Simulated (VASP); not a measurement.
# WTe2 monolayer: G0W0 gap of a sheet against vacuum, part 4 of 5 (continued)

How does the G0W0 gap of a single sheet of WTe2 monolayer depend on the vacuum between its repeats?

VASP 6.6.1, plane waves and PAW; the level of theory is named at each step.

So far, quasiparticle gap on the mesh (eV): step 5 (G0W0, box 12 Å, bands in the sums 256) 1.72. Also gap on the k-mesh (eV): step 4 (empty bands, box 12 Å) 1.07.

### 9. Ground state with more vacuum, box 15 Å, height 15

This step: PBE, no spin polarisation; plane waves and PAW (W_sv_GW, Te_GW) (VASP 6.6.1).

The cell is made 15 Å high around the same sheet, and the chain is run again; the band count grows with the volume, so that the sums reach the same energy.

File INCAR:

```
SYSTEM = Te2W
PREC = Accurate
ENCUT = 340
EDIFF = 1E-08
NELM = 100
ISMEAR = 0
SIGMA = 0.01
LREAL = .FALSE.
ALGO = Normal
GGA = PE
NBANDS = 19
LASPH = .TRUE.
LORBIT = 11
LWAVE = .TRUE.
LCHARG = .FALSE.
KPAR = 8
```

File POSCAR:

```
Te2W
1.0
    3.5500000000      0.0000000000      0.0000000000
   -1.7750000000      3.0743901834      0.0000000000
    0.0000000000      0.0000000000     15.0000000000
W Te
1 2
Direct
    0.3333333333      0.6666666667      0.5000000000
    0.6666666667      0.3333333333      0.6207635773
    0.6666666667      0.3333333333      0.3792364227
```

KPOINTS is that of step 8.

Command:

```console
$ mpirun -np 8 vasp_std
```

What it wrote:

```text
[... set-up lines as in an earlier step ...]
 entering main loop
       N       E                     dE             d eps       ncg     rms          rms(c)
DAV:   1     0.176202016752E+03    0.17620E+03   -0.10701E+04   616   0.795E+02
DAV:   2    -0.993736400600E+01   -0.18614E+03   -0.18354E+03   720   0.242E+02
DAV:   3    -0.230329632351E+02   -0.13096E+02   -0.13007E+02   660   0.660E+01
DAV:   4    -0.233302530701E+02   -0.29729E+00   -0.29552E+00   701   0.103E+01
[...]
DAV:  24    -0.215110429225E+02   -0.38006E-07   -0.68920E-09   468   0.422E-04    0.135E-04
DAV:  25    -0.215110429388E+02   -0.16245E-07   -0.17553E-09   393   0.202E-04    0.149E-04
DAV:  26    -0.215110429397E+02   -0.95861E-09   -0.25618E-10   356   0.104E-04
   1 F= -.21511043E+02 E0= -.21511043E+02  d E =-.105007E-62
 writing wavefunctions
```

Elapsed: 13 s, on 8 MPI ranks; peak memory 1.9 GiB; 96 s of CPU time.

Parts of OUTCAR (step 9):

```text
  Total       -0.4399370     -0.4399370     -0.3807318      0.0000000      0.0000000      0.0000000
  in kB       -4.3054892     -4.3054892     -3.7260707      0.0000000      0.0000000      0.0000000
  external PRESSURE =      -4.1123497 kB  Pullay stress =       0.0000000 kB

 POSITION                                       TOTAL-FORCE (eV/Angst)
 -----------------------------------------------------------------------------------
     -0.00000      2.04959      7.50000        -0.000000      0.000000      0.000000
      1.77500      1.02480      9.31145         0.000000      0.000000      0.065543
      1.77500      1.02480      5.68855         0.000000      0.000000     -0.065543
 -----------------------------------------------------------------------------------
    total drift:                                0.000001     -0.000001     -0.000000

  FREE ENERGIE OF THE ION-ELECTRON SYSTEM (eV)
  ---------------------------------------------------
  free  energy   TOTEN  =       -21.5110429397 eV

  energy  without entropy=      -21.5110429397  energy(sigma->0) =      -21.51104294

[... 1 part as in an earlier step ...]

[... 2 further parts left out ...]
[key lines of the parts left out:]
E-fermi :   1.3326
```

### 10. Empty bands, box 15 Å, height 15

The empty bands are made again, for the run that follows.

File INCAR:

```
SYSTEM = Te2W
PREC = Accurate
ENCUT = 340
ISMEAR = 0
SIGMA = 0.01
LREAL = .FALSE.
GGA = PE
NBANDS = 320
LASPH = .TRUE.
ALGO = Exact
NELM = 1
LWAVE = .TRUE.
LCHARG = .FALSE.
LOPTICS = .TRUE.
NEDOS = 1000
CSHIFT = 0.1
```

POSCAR is that of step 9.

KPOINTS is that of step 9.

Command:

```console
$ mpirun -np 8 vasp_std
```

What it wrote:

```text
[banner, memory and clock lines left out]
running    8 mpi-ranks, on    1 nodes
[...]
[... a notice as in an earlier step ...]

 LDA part: xc-table for (Slater+PW92), standard interpolation
 found WAVECAR, reading the header
  number of bands has changed, file:    19 present:   320
  trying to continue reading WAVECAR, but it might fail
 POSCAR, INCAR and KPOINTS ok, starting setup
[...]
reading WAVECAR
 random initialization beyond band           19
 the WAVECAR file was read successfully
 initial charge from wavefunction
 entering main loop
       N       E                     dE             d eps       ncg     rms          rms(c)
DIA:   1    -0.215110429393E+02   -0.21511E+02    0.00000E+00     0   0.000E+00
   1 F= -.21511043E+02 E0= -.21511043E+02  d E =-.909720E-13
 writing wavefunctions
 optical routines
 imaginary and real dielectric function
 recalculating local potential from charge density
 direction            1
 direction            2
 direction            3
```

Wall time 35 s (8 MPI ranks); peak memory 2.8 GiB.

From OUTCAR (step 10):

```text
  Total       -0.4399014     -0.4399014     -0.3805573      0.0000000      0.0000000      0.0000000
  in kB       -4.3051401     -4.3051401     -3.7243634      0.0000000      0.0000000      0.0000000
  external PRESSURE =      -4.1115479 kB  Pullay stress =       0.0000000 kB

 POSITION                                       TOTAL-FORCE (eV/Angst)
 -----------------------------------------------------------------------------------
     -0.00000      2.04959      7.50000        -0.000000     -0.000000      0.000000
      1.77500      1.02480      9.31145         0.000000     -0.000000      0.065546
      1.77500      1.02480      5.68855         0.000000      0.000000     -0.065546
 -----------------------------------------------------------------------------------
    total drift:                                0.000001     -0.000001     -0.000000

  FREE ENERGIE OF THE ION-ELECTRON SYSTEM (eV)
  ---------------------------------------------------
  free  energy   TOTEN  =       -21.5110429393 eV

  energy  without entropy=      -21.5110429393  energy(sigma->0) =      -21.51104294

[... 1 part as in an earlier step ...]

[... 2 further parts left out ...]
[key lines of the parts left out:]
E-fermi :   1.2618
```

WAVECAR now holds 320 bands for 26 electrons.

### 11. G0W0, box 15 Å, bands in the sums 320, height 15

This step: G0W0 on PBE, no spin polarisation; plane waves and PAW (W_sv_GW, Te_GW) (VASP 6.6.1).

File INCAR:

```
SYSTEM = Te2W
PREC = Accurate
ENCUT = 340
ISMEAR = 0
SIGMA = 0.01
LREAL = .FALSE.
GGA = PE
NBANDS = 320
LASPH = .TRUE.
ALGO = EVGW0
NELMGW = 1
ENCUTGW = 90
NOMEGA = 48
PRECFOCK = Fast
NBANDSGW = 24
LWAVE = .FALSE.
LCHARG = .FALSE.
```

POSCAR is that of step 10.

KPOINTS is that of step 10.

Command:

```console
$ mpirun -np 8 vasp_std
```

What it wrote:

```text
[banner, memory and clock lines left out]
running    8 mpi-ranks, on    1 nodes
[...]
[... a notice as in an earlier step ...]

 [... a notice as in an earlier step ...]

 LDA part: xc-table for (Slater+PW92), standard interpolation
 found WAVECAR, reading the header
 POSCAR, INCAR and KPOINTS ok, starting setup
[...]
reading WAVECAR
 the WAVECAR file was read successfully
 initial charge from wavefunction
 available memory per node:    137.22 GB, setting MAXMEM to    140514

 The Fermi energy was updated, please check that it is located mid-gap
 values below the HOMO (VB) or above the LUMO (CB) will cause erroneous energies
 E-fermi :   1.7521

 calculate exact exchange contribution
 the WAVEDER file was read successfully
 [... a notice as in an earlier step ...]

energies w=
    0.000    0.000    1.068    0.000    2.132    0.000    3.189    0.000
    4.233    0.000    5.264    0.000    6.278    0.000    7.275    0.000
    8.254    0.000    9.215    0.000   10.160    0.000   11.089    0.000
[...]
total number of BLAS operations       8251.90 Gflops
NQ=   8    0.3333    0.1111    0.0000,
|.........|.........|.........|.........|.........|.........|.........|.........
 performed      12124000 updates of chi_q(r,r)
 total number of BLAS operations       9810.46 Gflops
NQ=   9    0.4444    0.1111    0.0000,
|.........|.........|.........|.........|.........|.........|.........|.........
 performed      13738000 updates of chi_q(r,r)
 total number of BLAS operations      11182.88 Gflops
NQ=  10    0.2222    0.2222    0.0000,
|.........|.........|.........|.........|.........|.........|.........|.........
 performed      15352000 updates of chi_q(r,r)
 total number of BLAS operations      12497.00 Gflops
NQ=  11    0.3333    0.2222    0.0000,
|.........|.........|.........|.........|.........|.........|.........|.........
 performed      17242000 updates of chi_q(r,r)
 total number of BLAS operations      14026.57 Gflops
NQ=  12    0.3333    0.3333    0.0000,
|.........|.........|.........|.........|.........|.........|.........|.........
 performed      18241000 updates of chi_q(r,r)
 total number of BLAS operations      14820.22 Gflops
 resolving degeneracies of screened two electron integrals

 calculate QP shifts <psi_nk| G(iteration)W_0 |psi_nk>: iteration 1
 entering main loop
```

Wall time 4 min (8 MPI ranks); peak memory 3.5 GiB.

Parts of OUTCAR (step 11):

```text
 QP shifts <psi_nk| G(iteration)W_0 |psi_nk>: iteration 1
 for sc-GW calculations column KS-energies equals QP-energies in previous step
 and V_xc(KS)=  KS-energies - (<T + V_ion + V_H > + <T+V_H+V_ion>^1  + <V_x>^1)
 k-point   1 :       0.0000    0.0000    0.0000
  band No.  KS-energies  QP-energies   sigma(KS)   V_xc(KS)     V^pw_x(r,r')   Z            occupation Imag(sigma)
    ...
     10      -0.6092      -0.9572     -14.1680     -13.7089     -15.6774       0.7579       2.0000       0.3906
     11       0.3026       0.0630     -14.6901     -14.3765     -15.5137       0.7641       2.0000       0.2537
     12       0.3026       0.0630     -14.6901     -14.3765     -15.5137       0.7641       2.0000       0.2537
     13       0.6941       0.4031     -13.6671     -13.2852     -14.2640       0.7620       2.0000       0.2364
     14       4.2786       4.8638     -11.6620     -12.4118      -8.3029       0.7804       0.0000      -0.3802
     15       4.2786       4.8638     -11.6620     -12.4118      -8.3029       0.7804       0.0000      -0.3802
     16       4.5523       5.1423     -11.8772     -12.6354      -8.2872       0.7783       0.0000      -0.4632
     17       4.5523       5.1423     -11.8772     -12.6354      -8.2872       0.7783       0.0000      -0.4632
    ...

[... 1 part as in an earlier step ...]

[... 2 further parts left out ...]
[key lines of the parts left out:]
E-fermi :   1.7521
```

The gap is now 1.796 eV, +77 meV against the lowest cell. Of the change against the lowest cell, +0 meV is already in the starting gap. The sheet keeps a typed, unrelaxed lattice constant, and the Coulomb interaction between its repeats isn't cut. Spin-orbit coupling is left out. VASP warns that the automatic setting of its frequency mesh failed and advises more k points, so the value is in doubt.

### 12. Ground state with more vacuum, box 19 Å, height 19

This step: PBE, no spin polarisation; plane waves and PAW (W_sv_GW, Te_GW) (VASP 6.6.1).

The cell is made 19 Å high around the same sheet, and the chain is run again; the band count grows with the volume, so that the sums reach the same energy.

File INCAR:

```
SYSTEM = Te2W
PREC = Accurate
ENCUT = 340
EDIFF = 1E-08
NELM = 100
ISMEAR = 0
SIGMA = 0.01
LREAL = .FALSE.
ALGO = Normal
GGA = PE
NBANDS = 19
LASPH = .TRUE.
LORBIT = 11
LWAVE = .TRUE.
LCHARG = .FALSE.
KPAR = 8
```

File POSCAR:

```
Te2W
1.0
    3.5500000000      0.0000000000      0.0000000000
   -1.7750000000      3.0743901834      0.0000000000
    0.0000000000      0.0000000000     19.0000000000
W Te
1 2
Direct
    0.3333333333      0.6666666667      0.5000000000
    0.6666666667      0.3333333333      0.5953396663
    0.6666666667      0.3333333333      0.4046603337
```

KPOINTS is that of step 11.

Command:

```console
$ mpirun -np 8 vasp_std
```

What it wrote:

```text
[... set-up lines as in an earlier step ...]
 entering main loop
       N       E                     dE             d eps       ncg     rms          rms(c)
DAV:   1     0.183378763437E+03    0.18338E+03   -0.10492E+04   640   0.773E+02
DAV:   2    -0.101109614785E+02   -0.19349E+03   -0.19098E+03   752   0.239E+02
DAV:   3    -0.230699712276E+02   -0.12959E+02   -0.12870E+02   676   0.649E+01
DAV:   4    -0.233323345951E+02   -0.26236E+00   -0.26086E+00   701   0.961E+00
[...]
DAV:  26    -0.215110451685E+02   -0.12822E-06   -0.43223E-09   463   0.285E-04    0.402E-04
DAV:  27    -0.215110451994E+02   -0.30922E-07   -0.12079E-09   363   0.174E-04    0.870E-05
DAV:  28    -0.215110452051E+02   -0.56698E-08   -0.19546E-10   327   0.961E-05
   1 F= -.21511045E+02 E0= -.21511045E+02  d E =-.687194E-48
 writing wavefunctions
```

The job ended after 18 s (8 MPI ranks; peak memory 2.3 GiB; 2.2 min of CPU time).

From OUTCAR (step 12):

```text
  Total       -0.4341510     -0.4341510     -0.3770979      0.0000000      0.0000000      0.0000000
  in kB       -3.3543660     -3.3543660     -2.9135584      0.0000000      0.0000000      0.0000000
  external PRESSURE =      -3.2074301 kB  Pullay stress =       0.0000000 kB

 POSITION                                       TOTAL-FORCE (eV/Angst)
 -----------------------------------------------------------------------------------
     -0.00000      2.04959      9.50000        -0.000000      0.000000      0.000000
      1.77500      1.02480     11.31145         0.000000     -0.000000      0.065988
      1.77500      1.02480      7.68855         0.000000     -0.000000     -0.065988
 -----------------------------------------------------------------------------------
    total drift:                                0.000001     -0.000001     -0.000000

  FREE ENERGIE OF THE ION-ELECTRON SYSTEM (eV)
  ---------------------------------------------------
  free  energy   TOTEN  =       -21.5110452051 eV

  energy  without entropy=      -21.5110452051  energy(sigma->0) =      -21.51104521

[... 1 part as in an earlier step ...]

[... 2 further parts left out ...]
[key lines of the parts left out:]
E-fermi :   0.0740
```

### 13. Empty bands, box 19 Å, height 19

The empty bands are made again, for the run that follows.

File INCAR:

```
SYSTEM = Te2W
PREC = Accurate
ENCUT = 340
ISMEAR = 0
SIGMA = 0.01
LREAL = .FALSE.
GGA = PE
NBANDS = 408
LASPH = .TRUE.
ALGO = Exact
NELM = 1
LWAVE = .TRUE.
LCHARG = .FALSE.
LOPTICS = .TRUE.
NEDOS = 1000
CSHIFT = 0.1
```

POSCAR is that of step 12.

KPOINTS is that of step 12.

Command:

```console
$ mpirun -np 8 vasp_std
```

What it wrote:

```text
[banner, memory and clock lines left out]
running    8 mpi-ranks, on    1 nodes
[...]
[... a notice as in an earlier step ...]

 LDA part: xc-table for (Slater+PW92), standard interpolation
 found WAVECAR, reading the header
  number of bands has changed, file:    19 present:   408
  trying to continue reading WAVECAR, but it might fail
 POSCAR, INCAR and KPOINTS ok, starting setup
[...]
reading WAVECAR
 random initialization beyond band           19
 the WAVECAR file was read successfully
 initial charge from wavefunction
 entering main loop
       N       E                     dE             d eps       ncg     rms          rms(c)
DIA:   1    -0.215110452085E+02   -0.21511E+02    0.00000E+00     0   0.000E+00
   1 F= -.21511045E+02 E0= -.21511045E+02  d E =-.193223E-49
 writing wavefunctions
 optical routines
 imaginary and real dielectric function
 recalculating local potential from charge density
 direction            1
 direction            2
 direction            3
```

The job ended after 66 s (8 MPI ranks; peak memory 3.9 GiB).

OUTCAR, selected parts (step 13):

```text
  Total       -0.4341345     -0.4341345     -0.3771035      0.0000000     -0.0000000      0.0000000
  in kB       -3.3542383     -3.3542383     -2.9136022      0.0000000     -0.0000000      0.0000000
  external PRESSURE =      -3.2073596 kB  Pullay stress =       0.0000000 kB

 POSITION                                       TOTAL-FORCE (eV/Angst)
 -----------------------------------------------------------------------------------
     -0.00000      2.04959      9.50000         0.000000      0.000000      0.000000
      1.77500      1.02480     11.31145         0.000000      0.000000      0.065982
      1.77500      1.02480      7.68855        -0.000000     -0.000000     -0.065982
 -----------------------------------------------------------------------------------
    total drift:                                0.000001     -0.000001     -0.000000

  FREE ENERGIE OF THE ION-ELECTRON SYSTEM (eV)
  ---------------------------------------------------
  free  energy   TOTEN  =       -21.5110452085 eV

  energy  without entropy=      -21.5110452085  energy(sigma->0) =      -21.51104521

[... 1 part as in an earlier step ...]

[... 2 further parts left out ...]
[key lines of the parts left out:]
E-fermi :   0.0758
```

WAVECAR now holds 408 bands for 26 electrons.

### Rerun on a finer frequency grid

Step 8, named below, is in an earlier part.

One thing was left open. The log of the run of step 11 says:

```text
|     Automatic setting of frequency mesh for GW failed. Frequency mesh       |
|     properly not suitable for determining QP energies. Consider             |
|     increasing number of kpoints.                                           |
```

NOMEGA = 48 has to cover frequencies up to 175 eV, and near 10 eV its points are 0.95 eV apart. Its first step, 1.07 eV, is too large beside a starting gap of 1.07 eV. The warning suggests more k points, but the grid itself can be refined on the same mesh. A coarse grid also brings a wide broadening, because the default CSHIFT goes as OMEGAMAX/NOMEGA, and that shifts the quasiparticle levels.

The cure is more frequencies, with the end of the grid's dense part (OMEGAMAX) set by hand. CSHIFT is fixed as well, or the broadening would change with every grid. After a fresh ground state and empty bands, the GW step runs with these changes:

```diff
-NOMEGA = 48
+NOMEGA = 384
+MAXMEM = 1400
+OMEGAMAX = 30
+CSHIFT = 0.2
```

MAXMEM only caps each rank's memory. One finer run alone wouldn't show convergence, so it is part of a series:

| run | NOMEGA | OMEGAMAX (eV) | CSHIFT (eV) | spacing near 10 eV (eV) | grid warning | gap (eV) | wall time |
| --- | --- | --- | --- | --- | --- | --- | --- |
| first run | 48 | default | default | 0.95 | yes | 1.796 | 4 min |
| the same again | 48 | default | default | 0.95 | yes | 1.796 | 8.1 min |
| test | 192 | 30 | 0.4 | 0.29 | no | 1.587 | 8.6 min |
| test | 192 | 30 | 0.2 | 0.29 | no | 1.573 | 8.2 min |
| rerun | 384 | 30 | 0.2 | 0.15 | no | 1.571 | 10 min |

Doubling the grid from 192 to 384 points moves the gap by 1 meV, and the warning is gone. Halving the broadening from 0.4 to 0.2 eV moves it by 15 meV. The rerun is thus converged in the frequency integration to about 0.02 eV. Differences are taken before rounding. The first run was on 8 MPI ranks of Intel Xeon Platinum 8559C (Emerald Rapids), shared host. The new runs used another build of VASP 6.6.1, on 8 MPI ranks of AMD EPYC (Zen 3) in a virtual machine, shared host.

Each of these GW runs was repeated in this way:

| run | first gap (eV) | rerun (eV) | change (eV) | NOMEGA | last doubling (eV) | wall time, on various hosts |
| --- | --- | --- | --- | --- | --- | --- |
| G0W0 on PBE, 256 bands, third cell vector 12.000 Å | 1.719 | 1.529 | -0.189 | 48 → 384 | -0.003 | 3.4 min (8 ranks) → 5.1 min (8 ranks) |
| G0W0 on PBE, 288 bands, third cell vector 13.500 Å (step 8) | 1.760 | 1.551 | -0.209 | 48 → 384 | -0.001 | 3.3 min (8 ranks) → 5.1 min (8 ranks) |
| G0W0 on PBE, 320 bands, third cell vector 15.000 Å (step 11) | 1.796 | 1.571 | -0.225 | 48 → 384 | -0.001 | 4 min (8 ranks) → 10 min (8 ranks) |

The coarse grids put every gap too high, by 0.19 to 0.22 eV. The reruns' values replace them. The error isn't the same in every run: differences between these gaps change by up to 0.04 eV, so comparisons between the runs should be read from the reruns too. Any other number above that rests on the quasiparticle levels is still that of the coarse grid. Convergence in the bands, the response cutoff and the k mesh is a separate matter, which this test doesn't settle.

[end of part 4 of 5]

[Lines on the potential files, build, host, timing and source positions are cut from VASP's logs without a mark.]

[Logs are printed without paths, hosts, clocks, repeated set-up lines and the standing remarks that a program may print on its own settings, such as how far it seeks lower states.]

[Hosts, paths, dates, database ids (printed as entryN), source tags and the programs' standing remarks are cut or masked in the printed files.]

[Pressures printed for these runs are not shown converged in the cutoff: they can be off by several GPa and have the wrong sign.]

[In band tables of VASP the shares of atoms and orbitals are scaled to a sum of 1 inside the atoms' spheres.]
